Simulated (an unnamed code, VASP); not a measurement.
# MoS2: VASP beside the unnamed code, part 2 of 2

One calculation is typed for both programs; each brings its own data sets. How far apart do they land? The cell is taken from a series of runs on this material, whose earlier steps may have relaxed, scaled, displaced or heated it; both programs get it as it stands.

VASP 6.6.1 and the unnamed code.

So far: The structure; the unnamed code: G0W0 gap, PBE0 form with 40 % exact exchange.

### Step 3. VASP: G0W0 gap, PBE0 form with 40 % exact exchange

Level of this step: G0W0 on PBE0, no spin polarisation; plane waves and PAW (Mo_sv_GW, S_GW) (VASP).

The same cell, functional and mesh now go to VASP, with its own data sets.

Lines of VASP's logs that name or quote its potential files are left out.

The run reads the wave functions of an earlier VASP run, which isn't shown here.

INCAR

```
SYSTEM = MoS2
PREC = Accurate
ENCUT = 370
ISMEAR = 0
SIGMA = 0.01
LREAL = .FALSE.
LHFCALC = .TRUE.
AEXX = 0.25
GGA = PE
LASPH = .TRUE.
NBANDS = 480
PRECFOCK = Fast
ALGO = EVGW0
NELMGW = 1
ENCUTGW = 150
NOMEGA = 64
NBANDSGW = 40
LWAVE = .FALSE.
LCHARG = .FALSE.
```

POSCAR

```
MoS2
1.0
    3.1690000000      0.0000000000      0.0000000000
   -1.5845000000      2.7444345046      0.0000000000
    0.0000000000      0.0000000000     12.3240000000
Mo S
2 4
Direct
    0.3333333333      0.6666666667      0.2500000000
    0.6666666667      0.3333333333      0.7500000000
    0.3333333333      0.6666666667      0.6230000000
    0.6666666667      0.3333333333      0.1230000000
    0.3333333333      0.6666666667      0.8770000000
    0.6666666667      0.3333333333      0.3770000000
```

KPOINTS

```
Automatic mesh
0
Gamma
6 6 2
0 0 0
```

Potentials, in the order of the species: Mo_sv_GW and S_GW (PBE family, release 64).

The run is started by

```sh
$ mpirun -np 8 vasp_std
```

Numbers of over 12 decimals in the logs are rounded to 6 here.

Output:

```text
[banner, memory and clock lines left out]
running    8 mpi-ranks, on    1 nodes
 distrk:  each k-point on    8 cores,    1 groups
 distr:  one band on    1 cores,    8 groups

 POSCAR found type information on POSCAR MoS
 POSCAR found :  2 types and       6 ions
|                                                                             |
|           W    W    AA    RRRRR   N    N  II  N    N   GGGG   !!!           |
|           W    W   A  A   R    R  NN   N  II  NN   N  G    G  !!!           |
|           W    W  A    A  R    R  N N  N  II  N N  N  G       !!!           |
|           W WW W  AAAAAA  RRRRR   N  N N  II  N  N N  G  GGG   !            |
|           WW  WW  A    A  R   R   N   NN  II  N   NN  G    G                |
|           W    W  A    A  R    R  N    N  II  N    N   GGGG   !!!           |
|                                                                             |
|     For optimal performance we recommend to set                             |
|       NCORE = 2 up to number-of-cores-per-socket                            |
|     NCORE specifies how many cores store one orbital (NPAR=cpu/NCORE).      |
|     This setting can greatly improve the performance of VASP for DFT.       |
|     The default, NCORE=1 might be grossly inefficient on modern             |
|     multi-core architectures or massively parallel machines. Do your [...]  |
|     Unfortunately you need to use the default for GW and RPA                |
|     calculations (for HF NCORE is supported but not extensively tested      |
|     yet).                                                                   |
|                                                                             |

|                                                                             |
|           W    W    AA    RRRRR   N    N  II  N    N   GGGG   !!!           |
|           W    W   A  A   R    R  NN   N  II  NN   N  G    G  !!!           |
|           W    W  A    A  R    R  N N  N  II  N N  N  G       !!!           |
|           W WW W  AAAAAA  RRRRR   N  N N  II  N  N N  G  GGG   !            |
|           WW  WW  A    A  R   R   N   NN  II  N   NN  G    G                |
|           W    W  A    A  R    R  N    N  II  N    N   GGGG   !!!           |
|                                                                             |
|     The default for ENCUTGWSOFT is different in this version of VASP.       |
|     please manually set ENCUTGWSOFT =150 in the INCAR file.                 |
|                                                                             |

 LDA part: xc-table for (Slater+PW92), standard interpolation
 found WAVECAR, reading the header
 POSCAR, INCAR and KPOINTS ok, starting setup
 FFT: planning ... GRIDC
 FFT: planning ... GRID_SOFT
 FFT: planning ... GRID
 reading WAVECAR
 the WAVECAR file was read successfully
 initial charge from wavefunction

 The Fermi energy was updated, please check that it is located mid-gap
 values below the HOMO (VB) or above the LUMO (CB) will cause erroneous energies
 E-fermi :   7.8009

 calculate exact exchange contribution
 the WAVEDER file was read successfully
energies w=
    0.000    0.000    0.952    0.000    1.902    0.000    2.848    0.000
    3.788    0.000    4.720    0.000    5.643    0.000    6.556    0.000
    7.457    0.000    8.347    0.000    9.225    0.000   10.090    0.000
   10.944    0.000   11.787    0.000   12.619    0.000   13.441    0.000
   14.255    0.000   15.061    0.000   15.861    0.000   16.656    0.000
   17.447    0.000   18.237    0.000   19.026    0.000   19.817    0.000
   20.611    0.000   21.410    0.000   22.217    0.000   23.033    0.000
   23.861    0.000   24.704    0.000   25.563    0.000   26.443    0.000
   27.346    0.000   28.276    0.000   29.236    0.000   30.232    0.000
   31.268    0.000   32.349    0.000   33.482    0.000   34.674    0.000
   35.934    0.000   37.270    0.000   38.693    0.000   40.217    0.000
   41.857    0.000   43.631    0.000   45.559    0.000   47.669    0.000
   49.993    0.000   52.568    0.000   55.445    0.000   58.684    0.000
   62.363    0.000   66.586    0.000   71.486    0.000   77.244    0.000
   84.111    0.000   92.444    0.000  102.766    0.000  115.879    0.000
  133.077    0.000  156.596    0.000  190.647    0.000  244.244    0.000
 responsefunction array rank=     472
 LDA part: xc-table for (Slater+PW92), standard interpolation

 allocating   8 responsefunctions rank=   472
 shmem allocating  64 responsefunctions rank=   472
 response function shared by NCSHMEM nodes    1
 Doing            8  frequencies on each core in blocks of           64
NQ=   1    0.0000    0.0000    0.0000,
|.........|.........|.........|.........|.........|.........|.........|.........
 performed       2237000 updates of chi_q(r,r)
 total number of BLAS operations       3836.99 Gflops
NQ=   2    0.1667   -0.0000    0.0000,
|.........|.........|.........|.........|.........|.........|.........|.........
 performed       6240000 updates of chi_q(r,r)
 total number of BLAS operations      10009.89 Gflops
NQ=   3    0.3333   -0.0000    0.0000,
|.........|.........|.........|.........|.........|.........|.........|.........
 performed      10243000 updates of chi_q(r,r)
 total number of BLAS operations      16438.48 Gflops
NQ=   4    0.5000   -0.0000    0.0000,
|.........|.........|.........|.........|.........|.........|.........|.........
 performed      13248000 updates of chi_q(r,r)
 total number of BLAS operations      21221.02 Gflops
NQ=   5    0.1667    0.1667    0.0000,
|.........|.........|.........|.........|.........|.........|.........|.........
 performed      17251000 updates of chi_q(r,r)
 total number of BLAS operations      27226.33 Gflops
NQ=   6    0.3333    0.1667    0.0000,
|.........|.........|.........|.........|.........|.........|.........|.........
 performed      21715000 updates of chi_q(r,r)
 total number of BLAS operations      34555.70 Gflops
NQ=   7    0.3333    0.3333    0.0000,
|.........|.........|.........|.........|.........|.........|.........|.........
 performed      24336000 updates of chi_q(r,r)
 total number of BLAS operations      39090.15 Gflops
NQ=   8    0.0000    0.0000    0.5000,
|.........|.........|.........|.........|.........|.........|.........|.........
 performed      26573000 updates of chi_q(r,r)
 total number of BLAS operations      42618.69 Gflops
NQ=   9    0.1667   -0.0000    0.5000,
|.........|.........|.........|.........|.........|.........|.........|.........
 performed      30576000 updates of chi_q(r,r)
 total number of BLAS operations      49047.28 Gflops
NQ=  10    0.3333   -0.0000    0.5000,
|.........|.........|.........|.........|.........|.........|.........|.........
 performed      34579000 updates of chi_q(r,r)
 total number of BLAS operations      55248.33 Gflops
NQ=  11    0.5000   -0.0000    0.5000,
|.........|.........|.........|.........|.........|.........|.........|.........
 performed      37584000 updates of chi_q(r,r)
 total number of BLAS operations      59988.07 Gflops
NQ=  12    0.1667    0.1667    0.5000,
|.........|.........|.........|.........|.........|.........|.........|.........
 performed      41587000 updates of chi_q(r,r)
 total number of BLAS operations      65855.50 Gflops
NQ=  13    0.3333    0.1667    0.5000,
|.........|.........|.........|.........|.........|.........|.........|.........
 performed      46051000 updates of chi_q(r,r)
 total number of BLAS operations      73217.26 Gflops
NQ=  14    0.3333    0.3333    0.5000,
|.........|.........|.........|.........|.........|.........|.........|.........
 performed      48672000 updates of chi_q(r,r)
 total number of BLAS operations      77577.89 Gflops
 resolving degeneracies of screened two electron integrals

 calculate QP shifts <psi_nk| G(iteration)W_0 |psi_nk>: iteration 1
 entering main loop
```

Hardware: 8 MPI ranks of Intel Xeon 6975P-C (Granite Rapids), shared host.

OUTCAR, selected parts (step 3):

```text
ion  position               nearest neighbor table
   1  0.333  0.667  0.250-   4 2.41   6 2.41   4 2.41   6 2.41   4 2.41   6 2.41
   2  0.667  0.333  0.750-   3 2.41   5 2.41   3 2.41   5 2.41   3 2.41   5 2.41
   3  0.333  0.667  0.623-   2 2.41   2 2.41   2 2.41
   4  0.667  0.333  0.123-   1 2.41   1 2.41   1 2.41
   5  0.333  0.667  0.877-   2 2.41   2 2.41   2 2.41
   6  0.667  0.333  0.377-   1 2.41   1 2.41   1 2.41

  LATTYP: Found a hexagonal cell.
 ALAT       =     3.1690000000
 C/A-ratio  =     3.8889239508

 Subroutine GETGRP returns: Found 24 space group operations
 (whereof 12 operations were pure point group operations)

The static configuration has the point symmetry D_3d.
 The point group associated with its full space group is D_6h.

 Found     14 irreducible k-points:

   k-points           NKPTS =     14   k-points in BZ     NKDIM =     72   number of bands    NBANDS=    480

   dimension x,y,z NGX =    20 NGY =   20 NGZ =   80
   dimension x,y,z NGXF=    40 NGYF=   40 NGZF=  160

   ENCUT  =  370.0 eV  27.19 Ry    5.21 a.u.   4.97  4.97 19.33*2*pi/ulx,y,z

   NELECT =      52.0000    total number of electrons

  energy-cutoff  :      370.00
  volume of cell :      107.18
      direct lattice vectors                 reciprocal lattice vectors
     3.169000000  0.000000000  0.000000000     0.315556958  0.182186895  0.000000000
    -1.584500000  2.744434505  0.000000000     0.000000000  0.364373789  0.000000000
     0.000000000  0.000000000 12.324000000     0.000000000  0.000000000  0.081142486

 k-points in reciprocal lattice and weights: Automatic mesh
   0.00000000  0.00000000  0.00000000       0.014
   0.16666667 -0.00000000  0.00000000       0.083
   0.33333333 -0.00000000  0.00000000       0.083
   0.50000000 -0.00000000  0.00000000       0.042
   0.16666667  0.16666667  0.00000000       0.083
   0.33333333  0.16666667  0.00000000       0.167
   0.33333333  0.33333333  0.00000000       0.028
   0.00000000  0.00000000  0.50000000       0.014
   0.16666667 -0.00000000  0.50000000       0.083
[...]
0.33333333  0.16666667  0.50000000       0.167
   0.33333333  0.33333333  0.50000000       0.028

 E-fermi :   7.8009

 QP shifts <psi_nk| G(iteration)W_0 |psi_nk>: iteration 1
 for sc-GW calculations column KS-energies equals QP-energies in previous step
 and V_xc(KS)=  KS-energies - (<T + V_ion + V_H > + <T+V_H+V_ion>^1  + <V_x>^1)
 k-point   1 :       0.0000    0.0000    0.0000
  band No.  KS-energies  QP-energies   sigma(KS)   V_xc(KS)     V^pw_x(r,r')   Z            occupation Imag(sigma)
    ...
     23       4.3822       4.7465     -16.2580     -16.7236     -17.6226       0.7825       2.0000       0.1505
     24       5.2921       5.4761     -14.5442     -14.7776     -16.3502       0.7882       2.0000       0.1633
     25       5.4504       5.8357     -15.4655     -15.9587     -16.4511       0.7812       2.0000       0.1366
     26       6.7337       7.0672     -16.3609     -16.7876     -16.9349       0.7815       2.0000       0.0931
     27      10.2639      10.1352     -14.9605     -14.7960     -10.7575       0.7828       0.0000      -0.2058
     28      10.2639      10.1352     -14.9605     -14.7960     -10.7575       0.7828       0.0000      -0.2058
     29      10.2984      10.1585     -14.8708     -14.6917     -10.6512       0.7816       0.0000      -0.2074
     30      10.2984      10.1585     -14.8708     -14.6917     -10.6512       0.7816       0.0000      -0.2074
    ...

 k-point   2 :       0.1667   -0.0000    0.0000
  band No.  KS-energies  QP-energies   sigma(KS)   V_xc(KS)     V^pw_x(r,r')   Z            occupation Imag(sigma)
    ...
     23       4.3811       4.6178     -14.5610     -14.8622     -16.3797       0.7860       2.0000       0.1733
     24       5.3256       5.5185     -14.5328     -14.7774     -16.3131       0.7889       2.0000       0.1596
     25       5.3886       5.7982     -15.7592     -16.2845     -16.8102       0.7796       2.0000       0.1398
     26       5.8741       6.2403     -15.9373     -16.4054     -16.8259       0.7823       2.0000       0.1202
     27       9.5577       9.3832     -14.5584     -14.3354     -10.5912       0.7826       0.0000      -0.1946
     28       9.9425       9.7918     -15.0237     -14.8300     -11.0310       0.7776       0.0000      -0.2061
     29      10.0264       9.9076     -15.0676     -14.9166     -10.7251       0.7868       0.0000      -0.2051
     30      10.1659      10.0031     -15.2525     -15.0426     -11.1181       0.7754       0.0000      -0.2231
    ...

 k-point   3 :       0.3333   -0.0000    0.0000
  band No.  KS-energies  QP-energies   sigma(KS)   V_xc(KS)     V^pw_x(r,r')   Z            occupation Imag(sigma)
    ...
     23       4.3516       4.5949     -14.6751     -14.9874     -16.7229       0.7792       2.0000       0.1928
     24       4.4766       4.8089     -15.4026     -15.8272     -17.1397       0.7828       2.0000       0.1723
     25       4.7114       5.1150     -15.1717     -15.6879     -16.4056       0.7819       2.0000       0.1610
     26       4.9765       5.3896     -15.5069     -16.0357     -16.6928       0.7813       2.0000       0.1515
     27       9.4375       9.3080     -15.2744     -15.1081     -11.1598       0.7788       0.0000      -0.2026
     28       9.5459       9.4696     -16.1589     -16.0603     -11.9738       0.7745       0.0000      -0.2070
     29       9.7202       9.6348     -16.2726     -16.1619     -12.0251       0.7713       0.0000      -0.2149
     30      10.2211      10.0813     -15.9925     -15.8113     -11.6233       0.7712       0.0000      -0.2405
    ...

 k-point   4 :       0.5000   -0.0000    0.0000
  band No.  KS-energies  QP-energies   sigma(KS)   V_xc(KS)     V^pw_x(r,r')   Z            occupation Imag(sigma)
    ...
     23       4.7404       4.9913     -14.7240     -15.0428     -16.4765       0.7868       2.0000       0.1647
     24       4.9575       5.2121     -14.9174     -15.2407     -16.5896       0.7877       2.0000       0.1570
     25       5.1193       5.4125     -14.4570     -14.8276     -15.6674       0.7912       2.0000       0.1409
     26       5.2653       5.6056     -15.0169     -15.4489     -16.1472       0.7878       2.0000       0.1374
     27       9.6779       9.6464     -17.3490     -17.3078     -12.8485       0.7661       0.0000      -0.2275
     28       9.7320       9.6941     -17.3495     -17.2999     -12.8223       0.7644       0.0000      -0.2307
     29      10.1234      10.0094     -16.6117     -16.4630     -12.0436       0.7669       0.0000      -0.2525
     30      10.4113      10.2924     -17.0849     -16.9289     -12.3741       0.7619       0.0000      -0.2711
    ...

[... 4 further parts left out ...]
```

This run has no spin polarisation, so a moment on Mo, if there is one, isn't seen.

### Step 4. Differences

Known differences besides the potentials themselves: exact exchange at q = 0 is treated differently, which shows on coarse meshes; VASP keeps PBE cores, the unnamed code makes them for the functional; fixed occupations in the unnamed code, narrow Gaussian smearing in VASP; the cutoff is 420 eV in the unnamed code and 370 eV in VASP; the unnamed code integrates over frequency by contour deformation, VASP on a grid of NOMEGA points; the unnamed code's G0W0 levels solve the quasiparticle equation, VASP's are linearised. Total energies have different zeros and are not compared.

The two programs side by side:

```
                   quantity  unnamed  VASP  difference
  G0W0 gap on the mesh (eV)    1.78  1.67       +0.12
Kohn-Sham gap under it (eV)    2.87  2.13       +0.74
```

### Step 5. What came out

```yaml
difference_in_g0w0_gap_on_the_mesh_g0w0_gap_pbe0_form_with_40_exact_exchange: 0.12 eV
```

In words: The difference in G0W0 gap on the mesh is 0.12 eV (G0W0 gap, PBE0 form with 40 % exact exchange). Such differences can come from data sets, numerical settings and the points named under the comparisons, not from the functional's error against experiment.

### Correction: the share of exact exchange, and the frequency grid

The two programs did not start from the same functional. The comparison was meant to have 40 % exact exchange, as the headings say and as the unnamed code was given, but the INCAR of VASP's run of step 3 has AEXX = 0.25. That is a valid input, so VASP had no reason to object, and the first comparison says nothing about the programs. The ground state, the empty bands and the GW step all have to be run again with the right share.

The frequency grid is coarse too. With NOMEGA = 64 and the range left to VASP, the grid reaches 244 eV, and near 10 eV its points lie 0.87 eV apart. A coarse grid also brings a wide broadening, because the default CSHIFT goes as OMEGAMAX/NOMEGA, and that shifts the quasiparticle levels.

The cure is more frequencies, with the end of the grid's dense part (OMEGAMAX) set by hand. CSHIFT is fixed as well, or the broadening would change with every grid. After a fresh ground state and empty bands, the GW step runs with these changes:

```diff
-AEXX = 0.25
+AEXX = 0.4
-NOMEGA = 64
+NOMEGA = 384
+MAXMEM = 1400
+OMEGAMAX = 30
+CSHIFT = 0.2
```

MAXMEM only caps each rank's memory. Started by `mpirun -np 32 vasp_std`, it gives these band edges in OUTCAR:

```text
 k-point   1 :       0.0000    0.0000    0.0000
  band No.  KS-energies  QP-energies   sigma(KS)   V_xc(KS)     V^pw_x(r,r')   Z            occupation Imag(sigma)
    ...
     26       6.2618       6.9026     -16.3343     -17.1327     -16.9982       0.8026       2.0000       0.0141
    ...
 k-point   5 :       0.1667    0.1667    0.0000
  band No.  KS-energies  QP-energies   sigma(KS)   V_xc(KS)     V^pw_x(r,r')   Z            occupation Imag(sigma)
    ...
     27       9.1983       8.7279     -14.2969     -13.7142     -10.5014       0.8072       0.0000      -0.0301
```

One finer run alone wouldn't show convergence, so it is part of a series:

| run | NOMEGA | OMEGAMAX (eV) | CSHIFT (eV) | spacing near 10 eV (eV) | gap (eV) |
| --- | --- | --- | --- | --- | --- |
| first run | 64 | default | default | 0.87 | 1.666 |
| with AEXX mended | 64 | default | default | 1.13 | 1.873 |
| test | 192 | 30 | 0.4 | 0.31 | 1.833 |
| test | 192 | 30 | 0.2 | 0.31 | 1.825 |
| rerun | 384 | 30 | 0.2 | 0.15 | 1.825 |

Doubling the grid from 192 to 384 points moves the gap by 1 meV. Halving the broadening from 0.4 to 0.2 eV moves it by 8 meV. The rerun is thus converged in the frequency integration to about 0.02 eV. Differences are taken before rounding. The first run was on 8 MPI ranks of Intel Xeon 6975P-C (Granite Rapids), shared host. The new runs used another build of VASP 6.6.1, on 32 MPI ranks of AMD EPYC (Zen 4) in a virtual machine, shared host.

The quasiparticle gap on this mesh is 1.83 eV, not 1.67 eV: the first set-up put it 0.16 eV (9 %) too low. The smallest direct gap goes from 2.43 to 2.54 eV. Convergence in the bands, the response cutoff and the k mesh is a separate matter, which this test doesn't settle.

Beside the unnamed code, whose run is unchanged:

| quantity (eV) | unnamed code | VASP, first | VASP, rerun | difference, first | difference, rerun |
| --- | --- | --- | --- | --- | --- |
| G0W0 gap | 1.78 | 1.67 | 1.83 | +0.12 | -0.04 |
| starting gap | 2.87 | 2.13 | 2.92 | +0.74 | -0.05 |

The two programs' G0W0 gaps were 0.12 eV apart, and now are 0.04 eV apart. Most of the first difference came from VASP's set-up.

[Lines on the potential files, build, host, timing and source positions are cut from VASP's logs without a mark.]

[Logs are printed without paths, hosts, clocks, repeated set-up lines and the standing remarks that a program may print on its own settings, such as how far it seeks lower states.]

[Hosts, paths, dates, database ids (printed as entryN), source tags and the programs' standing remarks are cut or masked in the printed files.]

[VASP runs that did not converge can be left out without a line of their own.]
